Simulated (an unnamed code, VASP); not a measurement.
# TiO2 (Anatase) in two plane-wave programs

Aim: how closely do two programs agree when they are given the same cell, functional and k mesh? The cell is taken from a series of runs on this material, whose earlier steps may have relaxed, scaled, displaced or heated it; both programs get it as it stands.

Main program and level: unnamed code; plane waves, with VASP 6.6.1 beside it; G0W0 gap at PBE, DFT+U.

## (1) Starting point

It takes space group I4_1/amd (No. 141, tetragonal). The conventional cell has a = 3.784 Å, b = 3.784 Å, c = 9.515 Å, α = 90.00°, β = 90.00°, γ = 90.00°. Ti has 6 O at 1.93 to 1.98 Å nearest. Nearest to O lie 3 Ti at 1.93 to 1.98 Å. Farther neighbours and most contacts between anions are not listed.

Structure file:

```cif
data_structure
_symmetry_space_group_name_H-M 'I4_1/amd:1'
_symmetry_Int_Tables_number 141
_cell_length_a 3.7842
_cell_length_b 3.7842
_cell_length_c 9.5146
_cell_angle_alpha 90.000
_cell_angle_beta 90.000
_cell_angle_gamma 90.000
_cell_volume 136.25
loop_
_atom_site_label
_atom_site_type_symbol
_atom_site_symmetry_multiplicity
_atom_site_Wyckoff_symbol
_atom_site_fract_x
_atom_site_fract_y
_atom_site_fract_z
_atom_site_occupancy
Ti1 Ti 4 a 0.00000 0.00000 0.00000 1
O1 O 8 e 0.00000 0.00000 0.20810 1
```

## (2) VASP: G0W0 gap, PBE, DFT+U

Quasiparticle shifts depend on high empty states and on the cores, so they are the hardest test of two PAW sets.

Lines of VASP's logs that name or quote its potential files are left out.

The run reads the wave functions of an earlier VASP run, which isn't shown here.

INCAR reads:

```
SYSTEM = TiO2
PREC = Accurate
ENCUT = 440
ISMEAR = 0
SIGMA = 0.01
LREAL = .FALSE.
GGA = PE
NBANDS = 320
LASPH = .TRUE.
LMAXMIX = 4
ALGO = EVGW0
NELMGW = 1
ENCUTGW = 150
NOMEGA = 64
PRECFOCK = Fast
NBANDSGW = 32
LWAVE = .FALSE.
LCHARG = .FALSE.
```

POSCAR reads:

```
TiO2
1.0
   -1.8921000000      1.8921000000      4.7573000000
    1.8921000000     -1.8921000000      4.7573000000
    1.8921000000      1.8921000000     -4.7573000000
Ti O
2 4
Direct
    0.0000000000      0.0000000000      0.0000000000
    0.7500000000      0.2500000000      0.5000000000
    0.2081000000      0.2081000000      0.0000000000
    0.9581000000      0.4581000000      0.5000000000
    0.5419000000      0.0419000000      0.5000000000
    0.7919000000      0.7919000000      0.0000000000
```

KPOINTS reads:

```
Automatic mesh
0
Gamma
6 6 6
0 0 0
```

PAW data sets: Ti_sv_GW and O_GW (PBE family, release 64).

Run with:

```bash
> mpirun -np 16 vasp_std
```

Numbers of over 12 decimals in the logs are rounded to 6 here.

Log:

```text
[banner, memory and clock lines left out]
running   16 mpi-ranks, on    1 nodes
 distrk:  each k-point on   16 cores,    1 groups
 distr:  one band on    1 cores,   16 groups

 POSCAR found type information on POSCAR TiO
 POSCAR found :  2 types and       6 ions
|                                                                             |
|           W    W    AA    RRRRR   N    N  II  N    N   GGGG   !!!           |
|           W    W   A  A   R    R  NN   N  II  NN   N  G    G  !!!           |
|           W    W  A    A  R    R  N N  N  II  N N  N  G       !!!           |
|           W WW W  AAAAAA  RRRRR   N  N N  II  N  N N  G  GGG   !            |
|           WW  WW  A    A  R   R   N   NN  II  N   NN  G    G                |
|           W    W  A    A  R    R  N    N  II  N    N   GGGG   !!!           |
|                                                                             |
|     For optimal performance we recommend to set                             |
|       NCORE = 2 up to number-of-cores-per-socket                            |
|     NCORE specifies how many cores store one orbital (NPAR=cpu/NCORE).      |
|     This setting can greatly improve the performance of VASP for DFT.       |
|     The default, NCORE=1 might be grossly inefficient on modern             |
|     multi-core architectures or massively parallel machines. Do your [...]  |
|     Unfortunately you need to use the default for GW and RPA                |
|     calculations (for HF NCORE is supported but not extensively tested      |
|     yet).                                                                   |
|                                                                             |

|                                                                             |
|           W    W    AA    RRRRR   N    N  II  N    N   GGGG   !!!           |
|           W    W   A  A   R    R  NN   N  II  NN   N  G    G  !!!           |
|           W    W  A    A  R    R  N N  N  II  N N  N  G       !!!           |
|           W WW W  AAAAAA  RRRRR   N  N N  II  N  N N  G  GGG   !            |
|           WW  WW  A    A  R   R   N   NN  II  N   NN  G    G                |
|           W    W  A    A  R    R  N    N  II  N    N   GGGG   !!!           |
|                                                                             |
|     The default for ENCUTGWSOFT is different in this version of VASP.       |
|     please manually set ENCUTGWSOFT =150 in the INCAR file.                 |
|                                                                             |

 LDA part: xc-table for (Slater+PW92), standard interpolation
 found WAVECAR, reading the header
 POSCAR, INCAR and KPOINTS ok, starting setup
 FFT: planning ... GRIDC
 FFT: planning ... GRID_SOFT
 FFT: planning ... GRID
 reading WAVECAR
 the WAVECAR file was read successfully
 initial charge from wavefunction

 The Fermi energy was updated, please check that it is located mid-gap
 values below the HOMO (VB) or above the LUMO (CB) will cause erroneous energies
 E-fermi :   4.7832

 calculate exact exchange contribution
 the WAVEDER file was read successfully
energies w=
    0.000    0.000    1.121    0.000    2.239    0.000    3.352    0.000
    4.458    0.000    5.555    0.000    6.640    0.000    7.713    0.000
    8.773    0.000    9.818    0.000   10.849    0.000   11.865    0.000
   12.868    0.000   13.857    0.000   14.834    0.000   15.799    0.000
   16.755    0.000   17.701    0.000   18.641    0.000   19.575    0.000
   20.506    0.000   21.435    0.000   22.365    0.000   23.297    0.000
   24.234    0.000   25.179    0.000   26.133    0.000   27.101    0.000
   28.083    0.000   29.085    0.000   30.109    0.000   31.159    0.000
   32.239    0.000   33.354    0.000   34.509    0.000   35.710    0.000
   36.962    0.000   38.274    0.000   39.653    0.000   41.110    0.000
   42.654    0.000   44.299    0.000   46.061    0.000   47.957    0.000
   50.007    0.000   52.237    0.000   54.677    0.000   57.367    0.000
   60.349    0.000   63.683    0.000   67.440    0.000   71.714    0.000
   76.626    0.000   82.335    0.000   89.059    0.000   97.099    0.000
  106.882    0.000  119.048    0.000  134.574    0.000  155.062    0.000
  183.305    0.000  224.666    0.000  290.910    0.000  413.819    0.000
 responsefunction array rank=     304
 LDA part: xc-table for (Slater+PW92), standard interpolation

 allocating   4 responsefunctions rank=   304
 shmem allocating  64 responsefunctions rank=   304
 response function shared by NCSHMEM nodes    1
 Doing            4  frequencies on each core in blocks of           64
NQ=   1    0.0000    0.0000    0.0000,
|.........|.........|.........|.........|.........|.........|.........|.........
 performed       3683000 updates of chi_q(r,r)
 total number of BLAS operations       2529.68 Gflops
NQ=   2    0.1667   -0.0000    0.0000,
|.........|.........|.........|.........|.........|.........|.........|.........
 performed       9864000 updates of chi_q(r,r)
 total number of BLAS operations       6746.42 Gflops
NQ=   3    0.3333    0.0000    0.0000,
|.........|.........|.........|.........|.........|.........|.........|.........
 performed      16045000 updates of chi_q(r,r)
 total number of BLAS operations      10596.05 Gflops
NQ=   4    0.5000    0.0000    0.0000,
|.........|.........|.........|.........|.........|.........|.........|.........
 performed      21325000 updates of chi_q(r,r)
 total number of BLAS operations      14051.62 Gflops
NQ=   5    0.1667    0.1667    0.0000,
|.........|.........|.........|.........|.........|.........|.........|.........
 performed      27998000 updates of chi_q(r,r)
 total number of BLAS operations      18207.34 Gflops
NQ=   6    0.3333    0.1667   -0.0000,
|.........|.........|.........|.........|.........|.........|.........|.........
 performed      35490000 updates of chi_q(r,r)
 total number of BLAS operations      22940.33 Gflops
NQ=   7    0.5000    0.1667    0.0000,
|.........|.........|.........|.........|.........|.........|.........|.........
 performed      42982000 updates of chi_q(r,r)
 total number of BLAS operations      27774.92 Gflops
NQ=   8   -0.3333    0.1667   -0.0000,
|.........|.........|.........|.........|.........|.........|.........|.........
 performed      50474000 updates of chi_q(r,r)
 total number of BLAS operations      32643.62 Gflops
NQ=   9   -0.1667    0.1667    0.0000,
|.........|.........|.........|.........|.........|.........|.........|.........
 performed      55734000 updates of chi_q(r,r)
 total number of BLAS operations      36207.19 Gflops
NQ=  10    0.3333    0.3333    0.0000,
|.........|.........|.........|.........|.........|.........|.........|.........
 performed      62407000 updates of chi_q(r,r)
 total number of BLAS operations      40543.57 Gflops
NQ=  11    0.5000    0.3333   -0.0000,
|.........|.........|.........|.........|.........|.........|.........|.........
 performed      69899000 updates of chi_q(r,r)
 total number of BLAS operations      45549.89 Gflops
NQ=  12   -0.3333    0.3333    0.0000,
|.........|.........|.........|.........|.........|.........|.........|.........
 performed      75159000 updates of chi_q(r,r)
 total number of BLAS operations      49187.32 Gflops
NQ=  13    0.5000    0.5000    0.0000,
|.........|.........|.........|.........|.........|.........|.........|.........
 performed      79415000 updates of chi_q(r,r)
 total number of BLAS operations      52051.27 Gflops
NQ=  14    0.1667    0.1667    0.1667,
|.........|.........|.........|.........|.........|.........|.........|.........
 performed      86088000 updates of chi_q(r,r)
 total number of BLAS operations      56448.72 Gflops
NQ=  15    0.3333    0.1667    0.1667,
|.........|.........|.........|.........|.........|.........|.........|.........
 performed      92761000 updates of chi_q(r,r)
 total number of BLAS operations      60754.73 Gflops
NQ=  16   -0.1667    0.1667    0.1667,
|.........|.........|.........|.........|.........|.........|.........|.........
 performed      98000000 updates of chi_q(r,r)
 total number of BLAS operations      64183.49 Gflops
NQ=  17    0.3333    0.3333    0.1667,
|.........|.........|.........|.........|.........|.........|.........|.........
 performed     102994000 updates of chi_q(r,r)
 total number of BLAS operations      67405.89 Gflops
NQ=  18   -0.3333    0.3333    0.1667,
|.........|.........|.........|.........|.........|.........|.........|.........
 performed     109175000 updates of chi_q(r,r)
 total number of BLAS operations      71479.46 Gflops
NQ=  19   -0.1667    0.3333    0.1667,
|.........|.........|.........|.........|.........|.........|.........|.........
 performed     115315000 updates of chi_q(r,r)
 total number of BLAS operations      75414.02 Gflops
NQ=  20    0.5000    0.5000    0.1667,
|.........|.........|.........|.........|.........|.........|.........|.........
 performed     120575000 updates of chi_q(r,r)
 total number of BLAS operations      78713.28 Gflops
NQ=  21   -0.3333    0.5000    0.1667,
|.........|.........|.........|.........|.........|.........|.........|.........
 performed     128067000 updates of chi_q(r,r)
 total number of BLAS operations      83581.97 Gflops
NQ=  22   -0.1667    0.5000    0.1667,
|.........|.........|.........|.........|.........|.........|.........|.........
 performed     134207000 updates of chi_q(r,r)
 total number of BLAS operations      87544.39 Gflops
NQ=  23   -0.3333   -0.3333    0.1667,
|.........|.........|.........|.........|.........|.........|.........|.........
 performed     140880000 updates of chi_q(r,r)
 total number of BLAS operations      91789.96 Gflops
NQ=  24   -0.1667   -0.3333    0.1667,
|.........|.........|.........|.........|.........|.........|.........|.........
 performed     147020000 updates of chi_q(r,r)
 total number of BLAS operations      95808.39 Gflops
NQ=  25   -0.1667   -0.1667    0.1667,
|.........|.........|.........|.........|.........|.........|.........|.........
 performed     151276000 updates of chi_q(r,r)
 total number of BLAS operations      98652.63 Gflops
NQ=  26   -0.3333    0.3333    0.3333,
|.........|.........|.........|.........|.........|.........|.........|.........
 performed     156515000 updates of chi_q(r,r)
 total number of BLAS operations     101892.25 Gflops
NQ=  27    0.5000    0.5000    0.3333,
|.........|.........|.........|.........|.........|.........|.........|.........
 performed     161775000 updates of chi_q(r,r)
 total number of BLAS operations     105238.81 Gflops
NQ=  28   -0.3333    0.5000    0.3333,
|.........|.........|.........|.........|.........|.........|.........|.........
 performed     167915000 updates of chi_q(r,r)
 total number of BLAS operations     108981.14 Gflops
NQ=  29   -0.3333   -0.3333    0.3333,
|.........|.........|.........|.........|.........|.........|.........|.........
 performed     172171000 updates of chi_q(r,r)
 total number of BLAS operations     111689.26 Gflops
NQ=  30    0.5000    0.5000    0.5000,
|.........|.........|.........|.........|.........|.........|.........|.........
 performed     175854000 updates of chi_q(r,r)
 total number of BLAS operations     114032.56 Gflops
 resolving degeneracies of screened two electron integrals

 calculate QP shifts <psi_nk| G(iteration)W_0 |psi_nk>: iteration 1
 entering main loop
```

Parts of OUTCAR (step 2):

```text
ion  position               nearest neighbor table
   1  0.000  0.000  0.000-   5 1.93   4 1.93   5 1.93   4 1.93   3 1.98   6 1.98
   2  0.750  0.250  0.500-   6 1.93   3 1.93   6 1.93   3 1.93   4 1.98   5 1.98
   3  0.208  0.208  0.000-   2 1.93   2 1.93   1 1.98
   4  0.958  0.458  0.500-   1 1.93   1 1.93   2 1.98
   5  0.542  0.042  0.500-   1 1.93   1 1.93   2 1.98
   6  0.792  0.792  0.000-   2 1.93   2 1.93   1 1.98

  LATTYP: Found a body centered tetragonal cell.
 ALAT       =     3.7842000000
 C/A-ratio  =     2.5142962846

 Subroutine GETGRP returns: Found 16 space group operations
 (whereof  8 operations were pure point group operations)

The static configuration has the point symmetry D_2d.
 The point group associated with its full space group is D_4h.

 Found     30 irreducible k-points:

   k-points           NKPTS =     30   k-points in BZ     NKDIM =    216   number of bands    NBANDS=    320

   dimension x,y,z NGX =    40 NGY =   40 NGZ =   40
   dimension x,y,z NGXF=    80 NGYF=   80 NGZF=   80

   ENCUT  =  440.0 eV  32.34 Ry    5.69 a.u.   9.34  9.34  9.34*2*pi/ulx,y,z

   NELECT =      48.0000    total number of electrons

  energy-cutoff  :      440.00
  volume of cell :       68.13
      direct lattice vectors                 reciprocal lattice vectors
    -1.892100000  1.892100000  4.757300000     0.000000000  0.264256646  0.105101633
     1.892100000 -1.892100000  4.757300000     0.264256646  0.000000000  0.105101633
     1.892100000  1.892100000 -4.757300000     0.264256646  0.264256646  0.000000000

 k-points in reciprocal lattice and weights: Automatic mesh
   0.00000000  0.00000000  0.00000000       0.005
   0.16666667 -0.00000000  0.00000000       0.037
   0.33333333  0.00000000  0.00000000       0.037
   0.50000000  0.00000000  0.00000000       0.019
   0.16666667  0.16666667  0.00000000       0.037
   0.33333333  0.16666667 -0.00000000       0.074
   0.50000000  0.16666667  0.00000000       0.074
  -0.33333333  0.16666667 -0.00000000       0.074
  -0.16666667  0.16666667  0.00000000       0.019
[...]
-0.33333333 -0.33333333  0.33333333       0.009
   0.50000000  0.50000000  0.50000000       0.005

 E-fermi :   4.7832

 QP shifts <psi_nk| G(iteration)W_0 |psi_nk>: iteration 1
 for sc-GW calculations column KS-energies equals QP-energies in previous step
 and V_xc(KS)=  KS-energies - (<T + V_ion + V_H > + <T+V_H+V_ion>^1  + <V_x>^1)
 k-point   1 :       0.0000    0.0000    0.0000
  band No.  KS-energies  QP-energies   sigma(KS)   V_xc(KS)     V^pw_x(r,r')   Z            occupation Imag(sigma)
    ...
     21       2.7930       2.3504     -21.0654     -20.4588     -25.0344       0.7297       2.0000       0.2555
     22       2.7930       2.3504     -21.0654     -20.4588     -25.0344       0.7297       2.0000       0.2555
     23       3.0787       2.6225     -19.9255     -19.2836     -24.4295       0.7106       2.0000       0.3078
     24       3.0787       2.6225     -19.9255     -19.2836     -24.4295       0.7106       2.0000       0.3078
     25       6.0494       6.6398     -16.9153     -17.7223     -10.7943       0.7316       0.0000      -0.2822
     26       6.8313       7.5146     -17.8324     -18.7897     -10.9763       0.7138       0.0000      -0.3440
     27       7.8746       8.6209     -18.4325     -19.5019     -11.7172       0.6979       0.0000      -0.3869
     28       7.8746       8.6209     -18.4325     -19.5019     -11.7172       0.6979       0.0000      -0.3869
    ...

 k-point   2 :       0.1667   -0.0000    0.0000
  band No.  KS-energies  QP-energies   sigma(KS)   V_xc(KS)     V^pw_x(r,r')   Z            occupation Imag(sigma)
    ...
     21       2.5689       2.0752     -19.8190     -19.1277     -23.9746       0.7141       2.0000       0.3049
     22       2.7667       2.2921     -20.2595     -19.5975     -24.6312       0.7168       2.0000       0.2981
     23       2.8262       2.3754     -20.6686     -20.0466     -24.7270       0.7248       2.0000       0.2694
     24       3.0758       2.6137     -20.1772     -19.5324     -24.6096       0.7166       2.0000       0.2948
     25       6.5802       7.2237     -17.5914     -18.4830     -11.6658       0.7217       0.0000      -0.2925
     26       6.9339       7.6157     -17.8287     -18.7893     -10.9801       0.7098       0.0000      -0.3471
     27       7.3459       8.1350     -18.3228     -19.4320     -11.7402       0.7114       0.0000      -0.3412
     28       7.6126       8.3951     -18.5201     -19.6381     -11.7810       0.6999       0.0000      -0.3664
    ...

 k-point   3 :       0.3333    0.0000    0.0000
  band No.  KS-energies  QP-energies   sigma(KS)   V_xc(KS)     V^pw_x(r,r')   Z            occupation Imag(sigma)
    ...
     21       1.9455       1.3795     -18.8881     -18.0867     -23.0765       0.7062       2.0000       0.3565
     22       2.6838       2.1648     -19.4082     -18.6743     -23.9973       0.7072       2.0000       0.3345
     23       2.7077       2.2492     -21.1345     -20.5060     -25.3109       0.7295       2.0000       0.2628
     24       2.9387       2.4713     -20.4623     -19.8152     -24.8257       0.7224       2.0000       0.2847
     25       7.0420       7.7184     -17.7539     -18.7072     -10.9988       0.7096       0.0000      -0.3467
     26       7.2938       8.0845     -18.3524     -19.4655     -11.7909       0.7104       0.0000      -0.3401
     27       7.4584       8.1753     -18.3686     -19.3898     -11.8590       0.7020       0.0000      -0.3584
     28       7.5538       8.3251     -18.4899     -19.5908     -11.6358       0.7006       0.0000      -0.3704
    ...

 k-point   4 :       0.5000    0.0000    0.0000
  band No.  KS-energies  QP-energies   sigma(KS)   V_xc(KS)     V^pw_x(r,r')   Z            occupation Imag(sigma)
    ...
     21       1.6381       1.0415     -18.7040     -17.8548     -23.0567       0.7025       2.0000       0.3889
     22       2.5978       2.0553     -19.1581     -18.3903     -23.7865       0.7064       2.0000       0.3453
     23       2.6673       2.2043     -21.2071     -20.5708     -25.4660       0.7276       2.0000       0.2645
     24       2.8828       2.4166     -20.4522     -19.8042     -24.8924       0.7194       2.0000       0.2906
     25       7.1883       7.8689     -17.8236     -18.7879     -10.9385       0.7058       0.0000      -0.3582
     26       7.4586       8.1680     -18.0754     -19.0825     -11.4065       0.7044       0.0000      -0.3632
     27       7.4660       8.2668     -18.3790     -19.5090     -11.8399       0.7087       0.0000      -0.3487
     28       7.6218       8.3924     -18.6888     -19.7983     -11.6695       0.6945       0.0000      -0.3834
    ...

[... 4 further parts left out ...]
```

This run has no spin polarisation, so a moment on Ti, if there is one, isn't seen.

## Going back to the frequency grid

VASP gave no warning about it, but the frequency grid of VASP's run of step 2 is coarse. NOMEGA = 64 has to cover frequencies up to 414 eV, and near 10 eV its points are 1.03 eV apart. Unless CSHIFT is set, fewer frequencies also mean a wider broadening of the response, and a wide broadening shifts the quasiparticle levels.

The cure is more frequencies, with the end of the grid's dense part (OMEGAMAX) set by hand. CSHIFT is fixed as well, or the broadening would change with every grid. After a fresh ground state and empty bands, the GW step runs with these changes:

```diff
-NOMEGA = 64
+NOMEGA = 384
+MAXMEM = 1400
+OMEGAMAX = 30
+CSHIFT = 0.2
```

MAXMEM only caps each rank's memory. One finer run alone wouldn't show convergence, so it is part of a series:

| run | NOMEGA | OMEGAMAX (eV) | CSHIFT (eV) | spacing near 10 eV (eV) | gap (eV) |
| --- | --- | --- | --- | --- | --- |
| first run | 64 | default | default | 1.03 | 3.543 |
| the same again | 64 | default | default | 1.03 | 3.543 |
| test | 192 | 30 | 0.4 | 0.31 | 3.456 |
| test | 192 | 30 | 0.2 | 0.31 | 3.426 |
| rerun | 384 | 30 | 0.2 | 0.15 | 3.432 |

Doubling the grid from 192 to 384 points moves the gap by 6 meV. Halving the broadening from 0.4 to 0.2 eV moves it by 30 meV. The rerun is thus converged in the frequency integration to about 0.03 eV. The first run was on 16 MPI ranks of Intel Xeon Platinum 8259CL at 2.50GHz (Skylake/Cascade Lake), shared host. The new runs used another build of VASP 6.6.1, on 32 MPI ranks of AMD EPYC (Zen 4) in a virtual machine, shared host.

The quasiparticle gap on this mesh is 3.43 eV, not 3.54 eV: the first grid put it 0.11 eV (3 %) too high. The smallest direct gap goes from 3.89 to 3.78 eV. Anything else that rests on VASP's first quasiparticle levels still carries the first grid's error. The reruns keep the bands, response cutoff and k mesh of the first, so they say nothing about convergence in those.

[end of part 1 of 2]

[Lines on the potential files, build, host, timing and source positions are cut from VASP's logs without a mark.]

[Logs are printed without paths, hosts, clocks, repeated set-up lines and the standing remarks that a program may print on its own settings, such as how far it seeks lower states.]

[Hosts, paths, dates, database ids (printed as entryN), source tags and the programs' standing remarks are cut or masked in the printed files.]
